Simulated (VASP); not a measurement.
# H on the Cu site in a supercell of Cu2O (Cuprite), part 2 of 11

Wanted: what H on the Cu site costs in Cu2O (Cuprite) and how the lattice relaxes round it. The start is a cell from a database of measured crystal structures.

VASP 6.6.1, plane waves and PAW; the level of theory is named at each step.

So far. Step 2 (The host at zero pressure): The run ended after 3 ionic steps, 0.034 eV below its first step, once forces and stress met EDIFFG = -0.02. The relaxed cell has a = 4.309 Å (conventional setting).

The database entry behind the starting cell differs from later determinations by our own check (0.1 to 0.3 % short, probably kX units), so it need not match the best structure at ambient conditions.

### 3. Screening in the host

Level of this step: PBE, no spin polarisation; plane waves and PAW (Cu, O) (VASP).

Charged cells interact with their images through the host's screening, so the correction needs its dielectric constant.

File INCAR:

```
SYSTEM = Cu2O
PREC = Accurate
ENCUT = 400
EDIFF = 1E-08
NELM = 120
ISMEAR = 0
SIGMA = 0.05
LREAL = .FALSE.
ALGO = Normal
GGA = PE
NBANDS = 34
LWAVE = .FALSE.
LCHARG = .FALSE.
KPAR = 4
LEPSILON = .TRUE.
IBRION = 8
NSW = 1
```

File POSCAR:

```
Cu2O
1.0
    4.3088677702      0.0000000000      0.0000000000
    0.0000000000      4.3088677702      0.0000000000
    0.0000000000      0.0000000000      4.3088677702
Cu O
4 2
Direct
    0.7500000000      0.2500000000      0.7500000000
    0.7500000000      0.7500000000      0.2500000000
    0.2500000000      0.7500000000      0.7500000000
    0.2500000000      0.2500000000      0.2500000000
    0.5000000000      0.5000000000      0.5000000000
    0.0000000000      0.0000000000      0.0000000000
```

File KPOINTS:

```
Automatic mesh
0
Gamma
5 5 5
0 0 0
```

Potentials, in the order of the species: Cu and O (PBE family, release 64).

Run with:

```bash
> mpirun -np 4 vasp_std
```

The log of the run:

```text
[... set-up lines as in an earlier step ...]
 entering main loop
       N       E                     dE             d eps       ncg     rms          rms(c)
DAV:   1     0.486951029338E+03    0.48695E+03   -0.21589E+04   680   0.212E+03
DAV:   2     0.465342538756E+02   -0.44042E+03   -0.42662E+03   682   0.422E+02
DAV:   3    -0.287269515617E+02   -0.75261E+02   -0.72676E+02   942   0.201E+02
DAV:   4    -0.332630954616E+02   -0.45361E+01   -0.44670E+01  1032   0.570E+01
DAV:   5    -0.333006387062E+02   -0.37543E-01   -0.37515E-01   952   0.678E+00    0.182E+01
DAV:   6    -0.305602965554E+02    0.27403E+01   -0.60885E+01   918   0.142E+02    0.126E+01
DAV:   7    -0.272376382967E+02    0.33227E+01   -0.14973E+01   880   0.926E+01    0.327E+00
DAV:   8    -0.273309133082E+02   -0.93275E-01   -0.18746E+00   830   0.854E+00    0.161E+00
DAV:   9    -0.273048560417E+02    0.26057E-01   -0.11365E-01   918   0.448E+00    0.683E-01
DAV:  10    -0.272978898359E+02    0.69662E-02   -0.47601E-02   976   0.352E+00    0.268E-01
DAV:  11    -0.272969903275E+02    0.89951E-03   -0.76016E-03  1130   0.994E-01    0.848E-02
DAV:  12    -0.272968552797E+02    0.13505E-03   -0.99892E-04   896   0.323E-01    0.228E-02
DAV:  13    -0.272968656618E+02   -0.10382E-04   -0.15607E-04   898   0.168E-01    0.913E-03
DAV:  14    -0.272968647788E+02    0.88301E-06   -0.11138E-05   812   0.704E-02    0.312E-03
DAV:  15    -0.272968646976E+02    0.81114E-07   -0.11570E-06   948   0.192E-02    0.125E-03
DAV:  16    -0.272968647043E+02   -0.66875E-08   -0.24964E-07   908   0.512E-03    0.195E-04
DAV:  17    -0.272968647259E+02   -0.21561E-07   -0.81400E-09   416   0.153E-03    0.286E-04
DAV:  18    -0.272968647318E+02   -0.58672E-08   -0.11620E-08   394   0.223E-03
   1 F= -.27296865E+02 E0= -.27296865E+02  d E =-.442143E-11
 Linear response reoptimize wavefunctions to high precision
DAV:   1    -0.272968647309E+02    0.83492E-09   -0.16519E-09   392   0.392E-04
DAV:   2    -0.272968647310E+02   -0.56389E-10   -0.58009E-10   394   0.257E-04
 Linear response G [H, r] |phi>, progress :
  Direction:   1
       N       E                     dE             d eps       ncg     rms
RMM:   1    -0.159770613205E+03   -0.15977E+03   -0.38434E+02  1011   0.353E+02
RMM:   2    -0.153583603677E+03    0.61870E+01   -0.28397E+01   867   0.769E+01
RMM:   3    -0.157463832452E+03   -0.38802E+01   -0.19266E+01  1054   0.283E+01
RMM:   4    -0.157868034903E+03   -0.40420E+00   -0.13812E+00  1055   0.546E+00
RMM:   5    -0.157904491110E+03   -0.36456E-01   -0.17183E-01  1097   0.151E+00
RMM:   6    -0.157909297198E+03   -0.48061E-02   -0.25549E-02  1095   0.450E-01
RMM:   7    -0.157910332200E+03   -0.10350E-02   -0.43057E-03  1119   0.157E-01
RMM:   8    -0.157910458675E+03   -0.12648E-03   -0.69455E-04  1078   0.609E-02
RMM:   9    -0.157910480288E+03   -0.21613E-04   -0.14531E-04  1061   0.285E-02
RMM:  10    -0.157910486160E+03   -0.58720E-05   -0.10942E-04  1023   0.184E-02
RMM:  11    -0.157910487804E+03   -0.16442E-05   -0.11153E-04   937   0.165E-02
RMM:  12    -0.157910487849E+03   -0.45355E-07   -0.11014E-04   850   0.158E-02
RMM:  13    -0.157910488115E+03   -0.26515E-06   -0.11226E-04   804   0.162E-02
RMM:  14    -0.157910487910E+03    0.20475E-06   -0.11012E-04   787   0.161E-02
 Linear response G [H, r] |phi>, progress :
  Direction:   2
       N       E                     dE             d eps       ncg     rms
RMM:   1    -0.159670365221E+03   -0.15967E+03   -0.36819E+02  1062   0.351E+02
RMM:   2    -0.156366361559E+03    0.33040E+01   -0.26990E+01   853   0.743E+01
RMM:   3    -0.160137770917E+03   -0.37714E+01   -0.19677E+01  1056   0.286E+01
RMM:   4    -0.160571765302E+03   -0.43399E+00   -0.14353E+00  1053   0.567E+00
RMM:   5    -0.160611128879E+03   -0.39364E-01   -0.17987E-01  1100   0.163E+00
RMM:   6    -0.160615642761E+03   -0.45139E-02   -0.26596E-02  1118   0.472E-01
RMM:   7    -0.160616696684E+03   -0.10539E-02   -0.39210E-03  1106   0.163E-01
RMM:   8    -0.160616825722E+03   -0.12904E-03   -0.75090E-04  1099   0.651E-02
RMM:   9    -0.160616850098E+03   -0.24376E-04   -0.13316E-04  1057   0.296E-02
RMM:  10    -0.160616856528E+03   -0.64293E-05   -0.91835E-05  1025   0.197E-02
RMM:  11    -0.160616857280E+03   -0.75253E-06   -0.80644E-05   965   0.156E-02
RMM:  12    -0.160616857315E+03   -0.34678E-07   -0.76763E-05   886   0.152E-02
RMM:  13    -0.160616857165E+03    0.14995E-06   -0.74683E-05   826   0.150E-02
RMM:  14    -0.160616857811E+03   -0.64586E-06   -0.81031E-05   830   0.150E-02
 Linear response G [H, r] |phi>, progress :
  Direction:   3
       N       E                     dE             d eps       ncg     rms
RMM:   1    -0.158438388486E+03   -0.15844E+03   -0.37458E+02  1051   0.346E+02
RMM:   2    -0.157950453213E+03    0.48794E+00   -0.30200E+01   858   0.737E+01
RMM:   3    -0.161157046184E+03   -0.32066E+01   -0.15739E+01  1049   0.256E+01
RMM:   4    -0.161588037599E+03   -0.43099E+00   -0.12722E+00  1035   0.527E+00
RMM:   5    -0.161620654565E+03   -0.32617E-01   -0.16354E-01  1102   0.146E+00
RMM:   6    -0.161624691891E+03   -0.40373E-02   -0.18702E-02  1108   0.410E-01
RMM:   7    -0.161625285851E+03   -0.59396E-03   -0.33822E-03  1093   0.131E-01
RMM:   8    -0.161625377572E+03   -0.91721E-04   -0.76841E-04  1082   0.515E-02
RMM:   9    -0.161625375527E+03    0.20456E-05   -0.45193E-04  1046   0.257E-02
RMM:  10    -0.161625398769E+03   -0.23242E-04   -0.63299E-04  1009   0.191E-02
RMM:  11    -0.161625387734E+03    0.11035E-04   -0.51379E-04   940   0.163E-02
RMM:  12    -0.161625379682E+03    0.80517E-05   -0.43062E-04   865   0.164E-02
RMM:  13    -0.161625373472E+03    0.62105E-05   -0.36794E-04   807   0.167E-02
RMM:  14    -0.161625379308E+03   -0.58364E-05   -0.42625E-04   810   0.166E-02
 Linear response to external field (no local field effect), progress :
  Direction:   1
       N       E                     dE             d eps       ncg     rms          rms(c)
RMM:   1    -0.798427455516E+00   -0.79843E+00   -0.34464E+00   782   0.298E+01
RMM:   2    -0.139144456904E+01   -0.59302E+00    0.81563E-01   864   0.643E+00
RMM:   3    -0.148474110149E+01   -0.93297E-01    0.24365E-01   965   0.312E+00
RMM:   4    -0.151850898456E+01   -0.33768E-01    0.14166E-02  1022   0.120E+00
RMM:   5    -0.152320284865E+01   -0.46939E-02   -0.39685E-03  1060   0.528E-01
RMM:   6    -0.152414814453E+01   -0.94530E-03   -0.12398E-03  1051   0.169E-01
RMM:   7    -0.152422191057E+01   -0.73766E-04   -0.10453E-04  1019   0.507E-02
RMM:   8    -0.152423224427E+01   -0.10334E-04   -0.24320E-05   967   0.175E-02
RMM:   9    -0.152423282601E+01   -0.58174E-06   -0.29173E-06   955   0.498E-03
[...]
RMM:  11    -0.192038797238E+01   -0.15232E-04   -0.53923E-07  2003   0.353E-03    0.704E-04
RMM:  12    -0.192041776141E+01   -0.29789E-04   -0.68541E-07  1943   0.200E-03    0.684E-05
RMM:  13    -0.192042306434E+01   -0.53029E-05   -0.60124E-07  2046   0.124E-03    0.428E-05
RMM:  14    -0.192042262065E+01    0.44368E-06   -0.56288E-07  1900   0.116E-03    0.140E-05
RMM:  15    -0.192042301346E+01   -0.39281E-06   -0.62845E-07  1370   0.110E-03    0.128E-05
RMM:  16    -0.192042269777E+01    0.31569E-06   -0.62702E-07  1284   0.113E-03    0.179E-06
 change of polarisation eV/A/(eV/A) component  1 :     3.694    -0.366    -0.201
 dielectric tensor                  component  1 :     9.356    -0.828    -0.454
 Linear response to external field, progress :
  Direction:   2
       N       E                     dE             d eps       ncg     rms          rms(c)
RMM:   1    -0.903656216188E+00   -0.90366E+00   -0.38018E+00  1387   0.311E+01
RMM:   2    -0.171705249790E+01   -0.81340E+00    0.14113E+00  1547   0.700E+00    0.150E+00
RMM:   3    -0.182319489710E+01   -0.10614E+00    0.38263E-01  1605   0.354E+00    0.865E-01
RMM:   4    -0.191062813777E+01   -0.87433E-01   -0.37610E-02  1772   0.214E+00    0.108E-01
RMM:   5    -0.191434678136E+01   -0.37186E-02   -0.14030E-03  1782   0.827E-01    0.770E-02
RMM:   6    -0.191740170533E+01   -0.30549E-02   -0.12689E-03  1656   0.357E-01    0.391E-02
RMM:   7    -0.192009938798E+01   -0.26977E-02   -0.23473E-04  1661   0.182E-01    0.959E-03
RMM:   8    -0.192020578116E+01   -0.10639E-03   -0.14399E-04  1948   0.753E-02    0.543E-03
RMM:   9    -0.192058512254E+01   -0.37934E-03   -0.17974E-05  1844   0.217E-02    0.355E-03
RMM:  10    -0.192037759242E+01    0.20753E-03   -0.23098E-06  1844   0.106E-02    0.793E-04
RMM:  11    -0.192038521423E+01   -0.76218E-05   -0.61063E-07  2009   0.376E-03    0.733E-04
RMM:  12    -0.192041609397E+01   -0.30880E-04   -0.68782E-07  1947   0.203E-03    0.909E-05
RMM:  13    -0.192042326420E+01   -0.71702E-05   -0.59821E-07  2051   0.127E-03    0.468E-05
RMM:  14    -0.192042265571E+01    0.60848E-06   -0.57531E-07  1919   0.116E-03    0.118E-05
RMM:  15    -0.192042326008E+01   -0.60437E-06   -0.64007E-07  1530   0.111E-03    0.163E-05
RMM:  16    -0.192042293357E+01    0.32651E-06   -0.66561E-07  1353   0.113E-03    0.190E-06
 change of polarisation eV/A/(eV/A) component  2 :    -0.366     3.694    -0.201
 dielectric tensor                  component  2 :    -0.827     9.356    -0.455
 Linear response to external field, progress :
  Direction:   3
       N       E                     dE             d eps       ncg     rms          rms(c)
RMM:   1    -0.901587800664E+00   -0.90159E+00   -0.37811E+00  1385   0.311E+01
RMM:   2    -0.171704678288E+01   -0.81546E+00    0.14112E+00  1547   0.700E+00    0.150E+00
RMM:   3    -0.182313389908E+01   -0.10609E+00    0.38317E-01  1596   0.354E+00    0.865E-01
RMM:   4    -0.191130083063E+01   -0.88167E-01   -0.44690E-02  1769   0.214E+00    0.108E-01
RMM:   5    -0.191434703853E+01   -0.30462E-02   -0.15031E-03  1777   0.825E-01    0.769E-02
RMM:   6    -0.191741684922E+01   -0.30698E-02   -0.13377E-03  1658   0.358E-01    0.391E-02
RMM:   7    -0.192012319174E+01   -0.27063E-02   -0.25641E-04  1662   0.181E-01    0.939E-03
RMM:   8    -0.192021573701E+01   -0.92545E-04   -0.14120E-04  1955   0.738E-02    0.549E-03
RMM:   9    -0.192057206194E+01   -0.35632E-03   -0.16594E-05  1862   0.206E-02    0.335E-03
RMM:  10    -0.192037139133E+01    0.20067E-03   -0.21733E-06  1885   0.103E-02    0.871E-04
RMM:  11    -0.192038796191E+01   -0.16571E-04   -0.57843E-07  2002   0.325E-03    0.659E-04
RMM:  12    -0.192041832048E+01   -0.30359E-04   -0.68493E-07  1923   0.194E-03    0.718E-05
RMM:  13    -0.192042247810E+01   -0.41576E-05   -0.59133E-07  2040   0.124E-03    0.424E-05
RMM:  14    -0.192042282141E+01   -0.34332E-06   -0.56775E-07  1900   0.115E-03    0.149E-05
RMM:  15    -0.192042302114E+01   -0.19973E-06   -0.62101E-07  1328   0.111E-03    0.906E-06
 change of polarisation eV/A/(eV/A) component  3 :    -0.229    -0.337     3.694
 dielectric tensor                  component  3 :    -0.519    -0.763     9.356
 Linear response DOF=           2
 Linear response progress:
  Degree of freedom:   1/  2
       N       E                     dE             d eps       ncg     rms          rms(c)
RMM:   1    -0.248192314442E+00   -0.24819E+00   -0.28860E-01  4106   0.616E+00
RMM:   2    -0.242836592878E+00    0.53557E-02   -0.11610E-02  3380   0.119E+00    0.148E-01
RMM:   3    -0.243184657350E+00   -0.34806E-03   -0.26945E-03  3973   0.325E-01    0.928E-02
RMM:   4    -0.243389415488E+00   -0.20476E-03   -0.31286E-04  3986   0.120E-01    0.139E-02
RMM:   5    -0.243390041230E+00   -0.62574E-06   -0.24200E-05  4090   0.283E-02    0.677E-03
RMM:   6    -0.243387303448E+00    0.27378E-05   -0.13597E-06  3480   0.113E-02    0.450E-03
RMM:   7    -0.243390925160E+00   -0.36217E-05   -0.32191E-06  3335   0.123E-02    0.314E-03
RMM:   8    -0.243393370518E+00   -0.24454E-05   -0.49196E-07  3376   0.781E-03    0.408E-04
RMM:   9    -0.243390375167E+00    0.29954E-05   -0.27059E-07  4232   0.292E-03    0.356E-04
RMM:  10    -0.243389273322E+00    0.11018E-05   -0.11714E-07  4123   0.950E-04    0.230E-04
RMM:  11    -0.243388191795E+00    0.10815E-05    0.51217E-08  3930   0.632E-04    0.987E-05
RMM:  12    -0.243388244754E+00   -0.52959E-07   -0.11131E-07  3892   0.550E-04    0.427E-05
RMM:  13    -0.243388071639E+00    0.17311E-06    0.64385E-08  4572   0.509E-04    0.188E-05
RMM:  14    -0.243388080620E+00   -0.89807E-08   -0.12930E-08  4317   0.445E-04    0.149E-05
 first order change of Fermi-energy  -0.10739E-03
 force on displaced ion       1 direction 1 :  -9.153   7.209  -7.209
 Born effective charge ion    1 direction 1 :   0.841  -0.427   0.427
 Linear response progress:
  Degree of freedom:   2/  2
       N       E                     dE             d eps       ncg     rms          rms(c)
RMM:   1    -0.369349672856E+00   -0.36935E+00    0.50548E-01  3907   0.460E+00
RMM:   2    -0.364117293356E+00    0.52324E-02   -0.20149E-02  2087   0.164E+00    0.147E-01
RMM:   3    -0.366334143858E+00   -0.22169E-02   -0.91219E-03  2491   0.588E-01    0.775E-02
RMM:   4    -0.366884532416E+00   -0.55039E-03   -0.10712E-03  2293   0.342E-01    0.876E-02
RMM:   5    -0.367562830146E+00   -0.67830E-03   -0.41969E-04  2245   0.195E-01    0.194E-02
RMM:   6    -0.367775345655E+00   -0.21252E-03   -0.27449E-04  2937   0.772E-02    0.862E-03
RMM:   7    -0.367756198619E+00    0.19147E-04   -0.79521E-06  2777   0.169E-02    0.818E-03
RMM:   8    -0.367750584740E+00    0.56139E-05   -0.14719E-06  2817   0.670E-03    0.472E-03
RMM:   9    -0.367699507212E+00    0.51078E-04   -0.23839E-06  2876   0.930E-03    0.166E-03
RMM:  10    -0.367694485943E+00    0.50213E-05   -0.18062E-07  2918   0.254E-03    0.128E-03
RMM:  11    -0.367694500066E+00   -0.14123E-07   -0.35547E-07  2552   0.128E-03    0.683E-04
RMM:  12    -0.367691952933E+00    0.25471E-05   -0.29256E-07  3033   0.119E-03    0.934E-05
RMM:  13    -0.367691630456E+00    0.32248E-06   -0.30783E-07  2993   0.736E-04    0.762E-05
RMM:  14    -0.367690848192E+00    0.78226E-06   -0.26318E-07  2787   0.722E-04    0.515E-05
RMM:  15    -0.367690644652E+00    0.20354E-06   -0.27971E-07  3133   0.687E-04    0.201E-05
RMM:  16    -0.367690674675E+00   -0.30024E-07   -0.27693E-07  3210   0.653E-04    0.578E-06
RMM:  17    -0.367690804216E+00   -0.12954E-06   -0.27506E-07  3378   0.652E-04    0.649E-06
RMM:  18    -0.367690800199E+00    0.40168E-08   -0.27362E-07  3437   0.642E-04    0.101E-06
RMM:  19    -0.367690799442E+00    0.75784E-09   -0.27617E-07  3638   0.640E-04    0.908E-07
RMM:  20    -0.367690799444E+00   -0.20906E-11   -0.27572E-07  3260   0.638E-04    0.189E-07
RMM:  21    -0.367690799972E+00   -0.52828E-09   -0.27864E-07  3131   0.638E-04    0.484E-08
 first order change of Fermi-energy   0.51823E-01
 force on displaced ion       5 direction 1 : -15.872  -0.000   0.000
 Born effective charge ion    5 direction 1 :  -1.694   0.000   0.000
 Born effective charges drift removed
 Linear response finished
```

Elapsed: 3.9 min, on 4 MPI ranks of AMD EPYC 7R43, shared host; peak memory 0.98 GiB.

### Going back: LASPH was left off and too coarse a k mesh for the dielectric tensor

The input of the dielectric run in step 3 doesn't set LASPH, which is off by default. Inside the PAW spheres, exchange and correlation then miss part of what the density's non-spherical shape contributes. That usually matters most for d and f shells, such as those of Cu, and VASP doesn't warn of it.

The dielectric tensor of the same run comes from a 5×5×5 mesh. It converges far more slowly with the k mesh than the energy does, because the transitions with the least energy weigh most and often lie in a small part of the zone. VASP doesn't warn of that, so only denser meshes can show it.

The rerun turns LASPH on and has a denser mesh (without the modes, to save time). Changes to INCAR:

```diff
-IBRION = 8
-NSW = 1
+LASPH = .TRUE.
```

KPOINTS:

```
Automatic mesh
0
Gamma
10 10 10
0 0 0
```

VASP rounds the bands to 36 for these ranks. Before and after:

| run | LASPH | k mesh | ε∞ xx | wall time |
| --- | --- | --- | --- | --- |
| first run | off | 5×5×5 | 9.356 | 3.9 min |
| the same again | off | 5×5×5 | 9.356 | 37 s |
| test | on | 8×8×8 | 8.799 | 70 s |
| rerun | on | 10×10×10 | 8.724 | 1.7 min |

The last two rows agree within 0.076 in ε∞, so these results are converged in these settings to about that. The first run was on 4 MPI ranks of AMD EPYC 7R43 (Zen 3), shared host. The new runs used another build of VASP 6.6.1, on 16 MPI ranks of AMD EPYC (Zen 3) in a virtual machine, shared host.

ε∞ xx goes from 9.356 to 8.724 (-6.8 %). These values supersede the first ones. Other numbers and conclusions above still rest on the first settings, and may be off too.

(Part 2 of 11 ends here.)

[Lines on the potential files, build, host, timing and source positions are cut from VASP's logs without a mark.]

[Logs are printed without paths, hosts, clocks, repeated set-up lines and the standing remarks that a program may print on its own settings, such as how far it seeks lower states.]

[Hosts, paths, dates, database ids (printed as entryN), source tags and the programs' standing remarks are cut or masked in the printed files.]

[In band tables of VASP the shares of atoms and orbitals are scaled to a sum of 1 inside the atoms' spheres.]

[Runs that stopped without an error message from VASP are left out.]
